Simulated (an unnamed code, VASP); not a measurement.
# Cross-check of Al between VASP and the unnamed code

Aim: how closely do two programs agree when they are given the same cell, functional and k mesh? The cell is taken from a series of runs on this material, whose earlier steps may have relaxed, scaled, displaced or heated it; both programs get it as it stands. Other levels of theory on this material are compared in a session of their own.

Calculated with the unnamed code; plane waves, with VASP 6.6.1 beside it; zone-centre phonons at PBEsol.

### 1. Set-up

The cell holds 3 atoms: 3 Al. Its edges and angles: a = 2.721 Å, b = 2.721 Å, c = 31.880 Å, α = 90.0°, β = 90.0°, γ = 90.0°. It derives from Al. Vacuum lies along c.

### 2. VASP: zone-centre phonons, PBEsol

Second derivatives magnify differences that forces hide, and they need a tight electronic threshold.

Lines of VASP's logs that name or quote its potential files are left out.

INCAR

```
SYSTEM = Al
PREC = Accurate
ENCUT = 500
EDIFF = 1E-08
NELM = 120
ISMEAR = 1
SIGMA = 0.2
LREAL = .FALSE.
ALGO = Normal
GGA = PS
NBANDS = 10
LORBIT = 11
LWAVE = .FALSE.
LCHARG = .FALSE.
ISIF = 2
LDIPOL = .TRUE.
IDIPOL = 3
DIPOL = 0.5 0.5 0.267
LVHAR = .TRUE.
IBRION = 8
LASPH = .TRUE.
GGA_COMPAT = .FALSE.
NELMDL = -8
KPAR = 2
```

POSCAR

```
Al
1.0
    1.9238061815      1.9238061815      0.0000000000
   -1.9238061815      1.9238061815      0.0000000000
    0.0000000000      0.0000000000     31.8800272000
Al
3
Direct
    0.0000000000      0.0000000000      0.1992423379
    0.5000000000      0.5000000000      0.2672519677
    0.0000000000      0.0000000000      0.3352615976
```

KPOINTS

```
Automatic mesh
0
Gamma
16 16 1
0 0 0
```

PAW data sets: Al (PBE family, release 64).

On the command line:

```
> mpirun -np 2 vasp_std
```

Numbers of over 12 decimals in the logs are rounded to 6 here.

The log of the run:

```text
[banner, memory and clock lines left out]
running    2 mpi-ranks, on    1 nodes
 distrk:  each k-point on    1 cores,    2 groups
 distr:  one band on    1 cores,    1 groups

 POSCAR found type information on POSCAR Al
 POSCAR found :  1 types and       3 ions
|                                                                             |
|               ----> ADVICE to this user running VASP <----                  |
|                                                                             |
|     You enforced a specific xc type in the INCAR file but a different       |
|     [... a line on the potential file left out ...]
|     I HOPE YOU KNOW WHAT YOU ARE DOING!                                     |
|                                                                             |

 LDA part: xc-table for (Slater+PW92), standard interpolation
 POSCAR, INCAR and KPOINTS ok, starting setup
 FFT: planning ... GRIDC
 FFT: planning ... GRID_SOFT
 FFT: planning ... GRID
 WAVECAR not read
 entering main loop
       N       E                     dE             d eps       ncg     rms          rms(c)
DAV:   1     0.296548185146E+02    0.29655E+02   -0.26922E+03   900   0.540E+02
DAV:   2    -0.108980304724E+02   -0.40553E+02   -0.36406E+02  1458   0.892E+01
DAV:   3    -0.117398225201E+02   -0.84179E+00   -0.82818E+00  1176   0.158E+01
DAV:   4    -0.117633108742E+02   -0.23488E-01   -0.23471E-01  1356   0.329E+00
DAV:   5    -0.117642822615E+02   -0.97139E-03   -0.97136E-03  1326   0.572E-01
DAV:   6    -0.117643451689E+02   -0.62907E-04   -0.62907E-04  1422   0.127E-01
DAV:   7    -0.117643487194E+02   -0.35505E-05   -0.35500E-05  1426   0.245E-02
DAV:   8    -0.117643490328E+02   -0.31345E-06   -0.31364E-06  1468   0.552E-03    0.264E+00
DAV:   9    -0.113189538654E+02    0.44540E+00   -0.15631E+00   962   0.425E+00    0.143E+00
DAV:  10    -0.112575046702E+02    0.61449E-01   -0.11257E-01  1070   0.150E+00    0.589E-01
DAV:  11    -0.112393661477E+02    0.18139E-01   -0.25187E-02  1184   0.683E-01    0.208E-01
DAV:  12    -0.112370449078E+02    0.23212E-02   -0.34419E-03  1116   0.295E-01    0.966E-02
DAV:  13    -0.112369789467E+02    0.65961E-04   -0.12569E-03  1046   0.157E-01    0.360E-02
DAV:  14    -0.112372637286E+02   -0.28478E-03   -0.61163E-04  1064   0.899E-02    0.288E-02
[...]
DAV:  21    -0.112392048143E+02   -0.91422E-05   -0.44146E-07  1044   0.190E-03    0.232E-04
DAV:  22    -0.112392102455E+02   -0.54313E-05   -0.18154E-07   940   0.104E-03    0.480E-04
DAV:  23    -0.112392127565E+02   -0.25109E-05   -0.51027E-08  1026   0.701E-04    0.177E-04
DAV:  24    -0.112392131294E+02   -0.37295E-06   -0.21453E-09   840   0.199E-04    0.138E-04
DAV:  25    -0.112392133496E+02   -0.22022E-06   -0.17565E-09   764   0.127E-04    0.313E-05
DAV:  26    -0.112392133716E+02   -0.22025E-07   -0.61772E-11   880   0.422E-05    0.124E-05
DAV:  27    -0.112392133845E+02   -0.12842E-07   -0.58368E-11   764   0.288E-05    0.358E-06
DAV:  28    -0.112392133853E+02   -0.80126E-09    0.10738E-11   728   0.119E-05
   1 F= -.11239213E+02 E0= -.11238866E+02  d E =-.104361E-02
 Linear response reoptimize wavefunctions to high precision
DAV:   1    -0.112392133858E+02   -0.48999E-09    0.16735E-11   788   0.849E-06
DAV:   2    -0.112392133858E+02    0.26375E-10    0.16952E-11   778   0.421E-06
 Linear response DOF=           4
 Linear response progress:
  Degree of freedom:   1/  4
       N       E                     dE             d eps       ncg     rms          rms(c)
RMM:   1    -0.363632015463E-02   -0.36363E-02   -0.30011E-03  2777   0.310E-01
RMM:   2    -0.352453876255E-02    0.11178E-03   -0.13051E-04  2299   0.802E-02    0.362E-02
RMM:   3    -0.349193501162E-02    0.32604E-04   -0.11099E-05  2356   0.230E-02    0.220E-02
RMM:   4    -0.349091871174E-02    0.10163E-05   -0.68409E-06  2416   0.156E-02    0.154E-03
RMM:   5    -0.349294682217E-02   -0.20281E-05   -0.32675E-07  2596   0.392E-03    0.845E-04
RMM:   6    -0.349363405351E-02   -0.68723E-06   -0.27266E-08  2654   0.101E-03    0.401E-04
RMM:   7    -0.349377475076E-02   -0.14070E-06   -0.89998E-09  2722   0.387E-04    0.184E-04
RMM:   8    -0.349380151415E-02   -0.26763E-07   -0.31171E-09  2627   0.162E-04    0.722E-05
RMM:   9    -0.349377080053E-02    0.30714E-07   -0.30521E-09  2652   0.888E-05    0.140E-05
RMM:  10    -0.349375864059E-02    0.12160E-07   -0.28726E-09  2787   0.482E-05    0.647E-06
RMM:  11    -0.349374682461E-02    0.11816E-07   -0.28078E-09  2585   0.373E-05    0.509E-07
RMM:  12    -0.349374566626E-02    0.11584E-08   -0.27200E-09  2565   0.312E-05    0.317E-07
 first order change of Fermi-energy   0.19488E-03
 force on displaced ion       1 direction 1 :  -0.604   0.000   0.001
 Linear response progress:
  Degree of freedom:   2/  4
       N       E                     dE             d eps       ncg     rms          rms(c)
RMM:   1    -0.240128041917E-01   -0.24013E-01    0.21360E-01  2355   0.116E+00
RMM:   2    -0.229073987731E-01    0.11054E-02   -0.34785E-03  1566   0.363E-01    0.178E-01
RMM:   3    -0.340150187958E-01   -0.11108E-01   -0.34308E-03  1901   0.190E-01    0.297E-01
RMM:   4    -0.170703847139E-01    0.16945E-01   -0.12719E-03  1867   0.118E-01    0.211E-02
RMM:   5    -0.170783591298E-01   -0.79744E-05   -0.31940E-05  1648   0.278E-02    0.177E-02
RMM:   6    -0.171039343292E-01   -0.25575E-04   -0.65736E-06  1597   0.125E-02    0.688E-03
RMM:   7    -0.171312968618E-01   -0.27363E-04   -0.31153E-06  1676   0.760E-03    0.271E-03
RMM:   8    -0.171668727821E-01   -0.35576E-04   -0.20233E-06  1683   0.508E-03    0.108E-03
RMM:   9    -0.171778484284E-01   -0.10976E-04   -0.26440E-07  1705   0.180E-03    0.741E-04
RMM:  10    -0.171879620613E-01   -0.10114E-04   -0.26090E-07  1623   0.141E-03    0.346E-04
RMM:  11    -0.171945744210E-01   -0.66124E-05   -0.33568E-07  1685   0.134E-03    0.213E-04
RMM:  12    -0.171964761503E-01   -0.19017E-05   -0.15637E-07  1732   0.854E-04    0.102E-04
RMM:  13    -0.171965460242E-01   -0.69874E-07   -0.77568E-08  1714   0.544E-04    0.778E-05
RMM:  14    -0.171960733862E-01    0.47264E-06   -0.37097E-08  1722   0.345E-04    0.477E-05
RMM:  15    -0.171957112694E-01    0.36212E-06   -0.24074E-08  1725   0.186E-04    0.284E-05
RMM:  16    -0.171953841389E-01    0.32713E-06   -0.14726E-08  1730   0.115E-04    0.227E-05
RMM:  17    -0.171952711273E-01    0.11301E-06   -0.11301E-08  1719   0.653E-05    0.531E-06
RMM:  18    -0.171952258833E-01    0.45244E-07   -0.91079E-09  1694   0.573E-05    0.863E-06
RMM:  19    -0.171952356018E-01   -0.97185E-08   -0.91574E-09  1636   0.480E-05    0.193E-06
 first order change of Fermi-energy  -0.41783E+00
 force on displaced ion       1 direction 3 :  -0.000  -0.000  -2.528
 Linear response progress:
  Degree of freedom:   3/  4
       N       E                     dE             d eps       ncg     rms          rms(c)
RMM:   1    -0.398655740614E-02   -0.39866E-02   -0.30136E-03  2795   0.323E-01
RMM:   2    -0.380622275322E-02    0.18033E-03   -0.80412E-05  2324   0.586E-02    0.331E-02
RMM:   3    -0.381168824693E-02   -0.54655E-05   -0.67764E-06  2330   0.162E-02    0.205E-02
RMM:   4    -0.385314879881E-02   -0.41461E-04   -0.39068E-06  2410   0.127E-02    0.128E-03
RMM:   5    -0.385371091272E-02   -0.56211E-06   -0.17823E-07  2558   0.281E-03    0.618E-04
RMM:   6    -0.385287051182E-02    0.84040E-06   -0.24180E-08  2504   0.855E-04    0.173E-04
RMM:   7    -0.385271878242E-02    0.15173E-06   -0.58250E-09  2596   0.306E-04    0.872E-05
RMM:   8    -0.385287892591E-02   -0.16014E-06   -0.42908E-09  2522   0.123E-04    0.235E-05
RMM:   9    -0.385287687429E-02    0.20516E-08   -0.38399E-09  2655   0.553E-05    0.890E-06
 first order change of Fermi-energy  -0.12665E-03
 force on displaced ion       2 direction 1 :  -1.572   0.000   0.000
 Linear response progress:
  Degree of freedom:   4/  4
       N       E                     dE             d eps       ncg     rms          rms(c)
RMM:   1    -0.235042416120E-01   -0.23504E-01    0.69937E-02  2052   0.870E-01
RMM:   2    -0.226646474037E-01    0.83959E-03   -0.18777E-03  1572   0.245E-01    0.164E-01
RMM:   3    -0.313463509146E-01   -0.86817E-02   -0.20820E-03  1888   0.149E-01    0.266E-01
RMM:   4    -0.177482565357E-01    0.13598E-01   -0.11354E-03  1838   0.100E-01    0.212E-02
RMM:   5    -0.177905765771E-01   -0.42320E-04   -0.12968E-04  1575   0.394E-02    0.106E-02
RMM:   6    -0.177989163519E-01   -0.83398E-05   -0.68333E-06  1591   0.144E-02    0.450E-03
RMM:   7    -0.178167987553E-01   -0.17882E-04   -0.14612E-06  1635   0.559E-03    0.200E-03
RMM:   8    -0.178327387023E-01   -0.15940E-04   -0.90126E-07  1660   0.331E-03    0.869E-04
RMM:   9    -0.178438803098E-01   -0.11142E-04   -0.43839E-07  1674   0.209E-03    0.474E-04
RMM:  10    -0.178472273728E-01   -0.33471E-05   -0.40974E-07  1657   0.163E-03    0.199E-04
RMM:  11    -0.178486932725E-01   -0.14659E-05   -0.14203E-07  1744   0.833E-04    0.187E-04
RMM:  12    -0.178489261259E-01   -0.23285E-06   -0.18482E-07  1647   0.836E-04    0.706E-05
RMM:  13    -0.178486436238E-01    0.28250E-06   -0.49638E-08  1758   0.362E-04    0.502E-05
RMM:  14    -0.178478200854E-01    0.82354E-06   -0.56816E-08  1702   0.386E-04    0.515E-05
RMM:  15    -0.178475455092E-01    0.27458E-06   -0.22961E-08  1754   0.141E-04    0.225E-05
RMM:  16    -0.178471053040E-01    0.44021E-06   -0.31565E-08  1685   0.134E-04    0.110E-05
RMM:  17    -0.178470264812E-01    0.78823E-07   -0.34062E-08  1704   0.906E-05    0.974E-06
RMM:  18    -0.178469478562E-01    0.78625E-07   -0.32683E-08  1683   0.830E-05    0.310E-06
RMM:  19    -0.178469480527E-01   -0.19651E-09   -0.33596E-08  1667   0.710E-05    0.132E-06
 first order change of Fermi-energy   0.32922E-01
 force on displaced ion       2 direction 3 :  -0.000  -0.000  -5.070
 Linear response finished
```

Parts of OUTCAR (step 2):

```text
ion  position               nearest neighbor table
   1  0.000  0.000  0.199-   2 2.90   2 2.90   2 2.90   2 2.90
   2  0.500  0.500  0.267-   1 2.90   1 2.90   1 2.90   1 2.90   3 2.90   3 2.90   3 2.90   3 2.90

  LATTYP: Found a simple tetragonal cell.
 ALAT       =     2.7206727933
 C/A-ratio  =    11.7176998568

 Subroutine GETGRP returns: Found 16 space group operations
 (whereof  8 operations were pure point group operations)

The static configuration has the point symmetry C_4v.
 The point group associated with its full space group is D_4h.

 Found     45 irreducible k-points:

   k-points           NKPTS =     45   k-points in BZ     NKDIM =     45   number of bands    NBANDS=     10

   dimension x,y,z NGX =    20 NGY =   20 NGZ =  240
   dimension x,y,z NGXF=    40 NGYF=   40 NGZF=  480

   ENCUT  =  500.0 eV  36.75 Ry    6.06 a.u.   4.96  4.96 58.12*2*pi/ulx,y,z

   NELECT =       9.0000    total number of electrons

 k-points in reciprocal lattice and weights: Automatic mesh
   0.00000000  0.00000000  0.00000000       0.004
   0.06250000  0.00000000  0.00000000       0.016
   0.12500000  0.00000000  0.00000000       0.016
   0.18750000  0.00000000  0.00000000       0.016
   0.25000000  0.00000000  0.00000000       0.016
   0.31250000  0.00000000  0.00000000       0.016
   0.37500000  0.00000000  0.00000000       0.016
   0.43750000  0.00000000  0.00000000       0.016
   0.50000000  0.00000000  0.00000000       0.008
[...]
0.50000000  0.43750000  0.00000000       0.016
   0.50000000  0.50000000  0.00000000       0.004

 dipolmoment           0.000000      0.000000      0.000000 electrons x Angstroem

 average (electrostatic) potential at core
       1 -81.8706       2 -81.9350       3 -81.8706

  Total        0.0307086      0.0307086      0.0132530      0.0000000     -0.0000000      0.0000000
  in kB        0.2084971      0.2084971      0.0899814      0.0000000     -0.0000000      0.0000000
  external PRESSURE =       0.1689918 kB  Pullay stress =       0.0000000 kB

  energy-cutoff  :      500.00
  volume of cell :      235.98
      direct lattice vectors                 reciprocal lattice vectors
     1.923806182  1.923806182  0.000000000     0.259901442  0.259901442  0.000000000
    -1.923806182  1.923806182  0.000000000    -0.259901442  0.259901442  0.000000000
     0.000000000  0.000000000 31.880027200     0.000000000  0.000000000  0.031367602

 POSITION                                       TOTAL-FORCE (eV/Angst)
 -----------------------------------------------------------------------------------
      0.00000      0.00000      6.35185        -0.000000     -0.000000     -0.003536
      0.00000      1.92381      8.52000         0.000000      0.000000      0.000000
      0.00000      0.00000     10.68815         0.000000      0.000000      0.003536
 -----------------------------------------------------------------------------------
    total drift:                               -0.000000      0.000000     -0.000001

 Eigenvectors and eigenvalues of the dynamical matrix
 ----------------------------------------------------

   1 f  =    8.283000 THz    52.043627 2PiTHz  276.291156 cm-1    34.255722 meV
             X         Y         Z           dx          dy          dz
      0.000000  0.000000  6.351851    -0.000000   -0.000000   -0.406589
      0.000000  1.923806  8.520000     0.000000    0.000000    0.818151
      0.000000  0.000000 10.688149    -0.000000   -0.000000   -0.406589

   2 f  =    4.807405 THz    30.205814 2PiTHz  160.357759 cm-1    19.881819 meV
             X         Y         Z           dx          dy          dz
      0.000000  0.000000  6.351851    -0.000000   -0.000000   -0.707107
      0.000000  1.923806  8.520000     0.000000    0.000000    0.000000
      0.000000  0.000000 10.688149    -0.000000   -0.000000    0.707107

   3 f  =    4.621843 THz    29.039898 2PiTHz  154.168100 cm-1    19.114400 meV
             X         Y         Z           dx          dy          dz
      0.000000  0.000000  6.351851    -0.318642   -0.255189    0.000000
      0.000000  1.923806  8.520000     0.637319    0.510408   -0.000000
      0.000000  0.000000 10.688149    -0.318642   -0.255189   -0.000000

   4 f  =    4.621843 THz    29.039898 2PiTHz  154.168100 cm-1    19.114400 meV
             X         Y         Z           dx          dy          dz
      0.000000  0.000000  6.351851    -0.255189    0.318642   -0.000000
      0.000000  1.923806  8.520000     0.510408   -0.637319   -0.000000
      0.000000  0.000000 10.688149    -0.255189    0.318642   -0.000000

   5 f  =    1.952918 THz    12.270543 2PiTHz   65.142317 cm-1     8.076614 meV
             X         Y         Z           dx          dy          dz
      0.000000  0.000000  6.351851     0.549165    0.445442    0.000000
      0.000000  1.923806  8.520000     0.000000   -0.000000    0.000000
      0.000000  0.000000 10.688149    -0.549165   -0.445442   -0.000000

   6 f  =    1.952918 THz    12.270543 2PiTHz   65.142317 cm-1     8.076614 meV
             X         Y         Z           dx          dy          dz
      0.000000  0.000000  6.351851    -0.445442    0.549165    0.000000
      0.000000  1.923806  8.520000    -0.000000    0.000000    0.000000
      0.000000  0.000000 10.688149     0.445442   -0.549165    0.000000

   7 f/i=    0.000123 THz     0.000775 2PiTHz    0.004115 cm-1     0.000510 meV
             X         Y         Z           dx          dy          dz
      0.000000  0.000000  6.351851     0.525738    0.238633    0.000000
      0.000000  1.923806  8.520000     0.525708    0.238619    0.000000
      0.000000  0.000000 10.688149     0.525738    0.238633    0.000000

   8 f/i=    0.000123 THz     0.000775 2PiTHz    0.004115 cm-1     0.000510 meV
             X         Y         Z           dx          dy          dz
      0.000000  0.000000  6.351851     0.238633   -0.525738    0.000000
      0.000000  1.923806  8.520000     0.238619   -0.525708    0.000000
      0.000000  0.000000 10.688149     0.238633   -0.525738    0.000000

   9 f/i=    0.023788 THz     0.149463 2PiTHz    0.793475 cm-1     0.098378 meV
             X         Y         Z           dx          dy          dz
      0.000000  0.000000  6.351851     0.000000   -0.000000   -0.578520
      0.000000  1.923806  8.520000     0.000000   -0.000000   -0.575003
      0.000000  0.000000 10.688149     0.000000   -0.000000   -0.578520

 ELASTIC MODULI CONTR FROM IONIC RELAXATION (kBar)
 Direction    XX          YY          ZZ          XY          YZ          ZX
 --------------------------------------------------------------------------------
 XX         -22.9873    -22.9873    -61.2423      0.0000     -0.0000      0.0000
 YY         -22.9873    -22.9873    -61.2423      0.0000     -0.0000      0.0000
 ZZ         -61.2423    -61.2423   -163.1610      0.0000     -0.0000      0.0000
 XY           0.0000      0.0000      0.0000      0.0000      0.0000      0.0000
 YZ          -0.0000     -0.0000     -0.0000      0.0000     -8.7346     -0.0000
 ZX           0.0000      0.0000      0.0000      0.0000     -0.0000    -25.9164
 --------------------------------------------------------------------------------

 vacuum level on the upper side and lower side of the slab         2.589         2.589
```

### A check: the dipole correction in a response run

The input of VASP's phonon run in step 2 combines linear response (IBRION = 8) with the dipole correction (LDIPOL). VASP doesn't warn of that, but in this version the combination can spoil the modes that move atoms along the normal.

The rerun leaves the dipole correction out. Changes to INCAR:

```diff
-LDIPOL = .TRUE.
-IDIPOL = 3
-DIPOL = 0.5 0.5 0.267
-LVHAR = .TRUE.
```

Before and after:

| run | LDIPOL |
| --- | --- |
| first run | on |
| rerun | off |
| finite displacements | on |

The modes in cm⁻¹, with imaginary ones negative and each column sorted, so that a row need not be the same vibration throughout:

| no. | first run | rerun | finite displacements |
| --- | --- | --- | --- |
| 1 | -0.8 | 0.0 | 0.0 |
| 2 | 0.0 | 0.0 | 0.0 |
| 3 | 0.0 | 0.0 | 0.0 |
| 4 | 65.1 | 65.1 | 62.4 |
| 5 | 65.1 | 65.1 | 62.4 |
| 6 | 154.2 | 154.2 | 154.2 |
| 7 | 154.2 | 154.2 | 154.2 |
| 8 | 160.4 | 160.4 | 160.4 |
| 9 | 276.3 | 276.3 | 276.3 |

Finite displacements (IBRION = 6) are an independent check, and do work with the dipole correction. Row by row, the rerun and that check differ by at most 2.8 cm⁻¹. Differences are taken before rounding. The first run was on 2 MPI ranks of Intel Xeon 6975P-C (Granite Rapids), shared host. The new runs used another build of VASP 6.6.1, on 2 MPI ranks of AMD EPYC (Zen 4) in a virtual machine, shared host.

Row by row, the first run and the rerun differ by at most 0.8 cm⁻¹. The other numbers above are still those of the first settings.

(Continued in part 2 of 2.)

[Lines on the potential files, build, host, timing and source positions are cut from VASP's logs without a mark.]

[Logs are printed without paths, hosts, clocks, repeated set-up lines and the standing remarks that a program may print on its own settings, such as how far it seeks lower states.]

[Hosts, paths, dates, database ids (printed as entryN), source tags and the programs' standing remarks are cut or masked in the printed files.]
